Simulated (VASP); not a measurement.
# NaHgF3 in VASP: a series of runs, part 2 of 2

VASP 6.6.1.

### Step 3. Single point, PBE (epitaxial xy strain -2.0%)

Input file INCAR:

```
SYSTEM = NaHgF3
PREC     = Accurate       ! precision mode
ENCUT    = 970            ! plane-wave cutoff, eV
EDIFF    = 1E-6           ! SCF threshold, eV
ISMEAR   = -1             ! smearing method
SIGMA    = 0.02           ! smearing width, eV
LREAL    = .FALSE.        ! projectors in reciprocal space
LASPH    = .TRUE.         ! aspherical terms in the spheres
NELM     = 120            ! most SCF steps
ALGO     = Normal         ! electronic algorithm
ISIF     = 2              ! what is computed and relaxed
LWAVE    = .FALSE.        ! write WAVECAR
LCHARG   = .FALSE.        ! write CHGCAR
GGA      = PE             ! functional
NBANDS   = 33             ! bands
GGA_COMPAT= .FALSE.
```

Input file KPOINTS:

```
Automatic mesh
0
G
  6 6 6
  0 0 0
```

Input file POSCAR:

```
NaHgF3
1.0
    4.4088439997      0.0000000000      0.0000000000
    0.0000000000      4.4088439997      0.0000000000
    0.0000000000      0.0000000000      4.5684911162
Na Hg F
1 1 3
Direct
    0.0000000000      0.0000000000      0.0000000000
    0.5000000000      0.5000000000      0.5000000000
    0.5000000000      0.5000000000      0.0000000000
    0.5000000000      0.0000000000      0.5000000000
    0.0000000000      0.5000000000      0.5000000000
```

Potentials or basis: VASP PAW PBE potentials, release 64 (Na_sv, Hg_sv_GW, F).

On the command line:

```sh
> cat potpaw_PBE.64/Na_sv/POTCAR potpaw_PBE.64/Hg_sv_GW/POTCAR potpaw_PBE.64/F/POTCAR > POTCAR
> mpirun -np 1 vasp_std > vasp.out
```

OUTCAR:

```text
SYSTEM = NaHgF3
   PREC = Accurate
   ENCUT = 970
   EDIFF = 1E-6
   ISMEAR = -1
   LREAL = .FALSE.
   LASPH = .TRUE.
   NELM = 120
   ISIF = 2
   GGA = PE

 ion  position               nearest neighbor table
   1  0.000  0.000  0.000-
   2  0.500  0.500  0.500-   4 2.20   5 2.20   4 2.20   5 2.20   3 2.28   3 2.28
   3  0.500  0.500  0.000-   2 2.28   2 2.28
   4  0.500  0.000  0.500-   2 2.20   2 2.20
   5  0.000  0.500  0.500-   2 2.20   2 2.20

  LATTYP: Found a simple tetragonal cell.
 ALAT       =     4.4088439997
 C/A-ratio  =     1.0362106522

  Lattice vectors:

 A1 = (   4.4088439997,   0.0000000000,   0.0000000000)
 A2 = (   0.0000000000,   4.4088439997,   0.0000000000)
 A3 = (   0.0000000000,   0.0000000000,   4.5684911162)

Analysis of symmetry for initial positions (statically):
=====================================================================
 Subroutine PRICEL returns:
 Original cell was already a primitive cell.

 Routine SETGRP: Setting up the symmetry group for a
[... 173 lines left out ...]

 E-fermi :   0.6997     XC(G=0):  -8.4235

 val. band max:        0.6124431354   @ k =   0.5000   0.5000   0.5000
 cond. band min:       0.7499187380   @ k =   0.0000   0.0000   0.0000
 fundamental gap:      0.1374756026
 Fermi energy:         0.6997106645

 k-point     1 :       0.0000    0.0000    0.0000
  band No.  band energies     occupation
      1    -112.1335      2.00000
      2     -60.5906      2.00000
      3     -60.5906      2.00000
      4     -60.5764      2.00000
      5     -51.2667      2.00000
      6     -23.1676      2.00000
[... 853 lines left out ...]
     32      11.4170      0.00000
     33      12.2526      0.00000

 [... further k-points ...]

------------------------ aborting loop because EDIFF is reached ----------------------------------------

  FORCE on cell =-STRESS in cart. coord.  units (eV):
  Direction    XX          YY          ZZ          XY          YZ          ZX
  --------------------------------------------------------------------------------------
  -------------------------------------------------------------------------------------
  Total        2.6553721      2.6553721      1.1951143      0.0000000      0.0000000      0.0000000
  in kB       47.9086267     47.9086267     21.5624332      0.0000000      0.0000000      0.0000000
  external PRESSURE =      39.1265622 kB  Pullay stress =       0.0000000 kB

 VOLUME and BASIS-vectors are now :
 -----------------------------------------------------------------------------
  energy-cutoff  :      970.00
  volume of cell :       88.80
      direct lattice vectors                 reciprocal lattice vectors
     4.408844000  0.000000000  0.000000000     0.226816825  0.000000000  0.000000000
     0.000000000  4.408844000  0.000000000     0.000000000  0.226816825  0.000000000
     0.000000000  0.000000000  4.568491116     0.000000000  0.000000000  0.218890652

 POSITION                                       TOTAL-FORCE (eV/Angst)
 -----------------------------------------------------------------------------------
      0.00000      0.00000      0.00000         0.000000      0.000000      0.000000
      2.20442      2.20442      2.28425         0.000000      0.000000      0.000000
      2.20442      2.20442      0.00000         0.000000      0.000000      0.000000
      2.20442      0.00000      2.28425         0.000000      0.000000      0.000000
      0.00000      2.20442      2.28425         0.000000      0.000000      0.000000
 -----------------------------------------------------------------------------------
    total drift:                                0.000000     -0.000000     -0.000000

  FREE ENERGIE OF THE ION-ELECTRON SYSTEM (eV)
  ---------------------------------------------------
  free  energy   TOTEN  =       -15.6480638729 eV

  energy  without entropy=      -15.6479396995  energy(sigma->0) =      -15.64800179
```

stdout:

```text
POSCAR found type information on POSCAR NaHgF
 POSCAR found :  3 types and       5 ions
 scaLAPACK will be used
 LDA part: xc-table for (Slater+PW92), standard interpolation
 POSCAR, INCAR and KPOINTS ok, starting setup
 FFT: planning ... GRIDC
 FFT: planning ... GRID_SOFT
 FFT: planning ... GRID
 WAVECAR not read
 entering main loop
```

Wall time 3.2 min (1 thread of AMD EPYC 7R13 (Zen 3), shared host); peak memory 0.51 GiB.

What came out:

```yaml
Free_energy: -15.6481 eV
Pressure: 3.9 GPa
Band_gap_on_the_k_mesh: 0.14 eV (least direct gap 3.09 eV)
```

Caveat: the cell differs from its parent crystal (epitaxial xy strain -2.0%); the cell stands under pressure; spin-orbit coupling is left out, which moves the levels of the heavy elements. A k mesh can miss the band edges.

### Step 4. Single point, PBE

This run uses another cell than the first one, of 18.21 Å³/atom.

Input file INCAR:

```
  ALGO = Normal
  EDIFF = 1E-6
  ENCUT = 970
  GGA = PE
  GGA_COMPAT = False
  ISIF = 2
  ISMEAR = -1
  LASPH = True
  LCHARG = False
  LREAL = False
  LWAVE = False
  NBANDS = 33
  NELM = 120
  PREC = Accurate
  SIGMA = 0.02
```

Input file KPOINTS:

```
k-points
0
Gamma
  6 6 6
```

Edit POSCAR of step 3 so:

```diff
@@ -2,5 +2,5 @@
 1.0
-    4.4088439997      0.0000000000      0.0000000000
-    0.0000000000      4.4088439997      0.0000000000
-    0.0000000000      0.0000000000      4.5684911162
+    4.4988204079      0.0000000000      0.0000000000
+    0.0000000000      4.4988204079      0.0000000000
+    0.0000000000      0.0000000000      4.4988204079
 Na Hg F
```

On the command line:

```sh
> cat potpaw_PBE.64/Na_sv/POTCAR potpaw_PBE.64/Hg_sv_GW/POTCAR potpaw_PBE.64/F/POTCAR > POTCAR
> mpirun -np 1 vasp_std > vasp.out
```

Run time: 2.7 min. Hardware: 1 thread of Intel Xeon Platinum 8375C at 2.90GHz (Ice Lake), shared host; peak memory 0.42 GiB.

The run converged. Its results:

```
Free energy            : -15.7106 eV
Pressure               : 2.1 GPa
Band gap on the k mesh : 0.32 eV (least direct gap 3.06 eV)
```

Levels at points of the mesh, in eV from the valence-band top:
| k point | band 22 | band 23 | band 24 | band 25 | band 26 | band 27 | band 28 | band 29 |
| --- | --- | --- | --- | --- | --- | --- | --- | --- |
| (0.00, 0.00, 0.00) | -2.78 | -2.74 | -2.74 | -2.74 | 0.32 | 4.96 | 9.59 | 9.59 |
| (0.50, 0.00, 0.00) | -2.76 | -2.27 | -2.27 | -2.13 | 3.05 | 4.54 | 7.78 | 10.48 |
| (0.50, 0.50, 0.00) | -2.32 | -2.27 | -2.27 | 0.00 | 4.59 | 5.95 | 6.39 | 6.39 |
| (0.50, 0.50, 0.50) | -2.29 | -2.29 | 0.00 | 0.00 | 5.83 | 6.06 | 7.59 | 7.59 |

Caveat: spin-orbit coupling is left out, which moves the levels of the heavy elements.
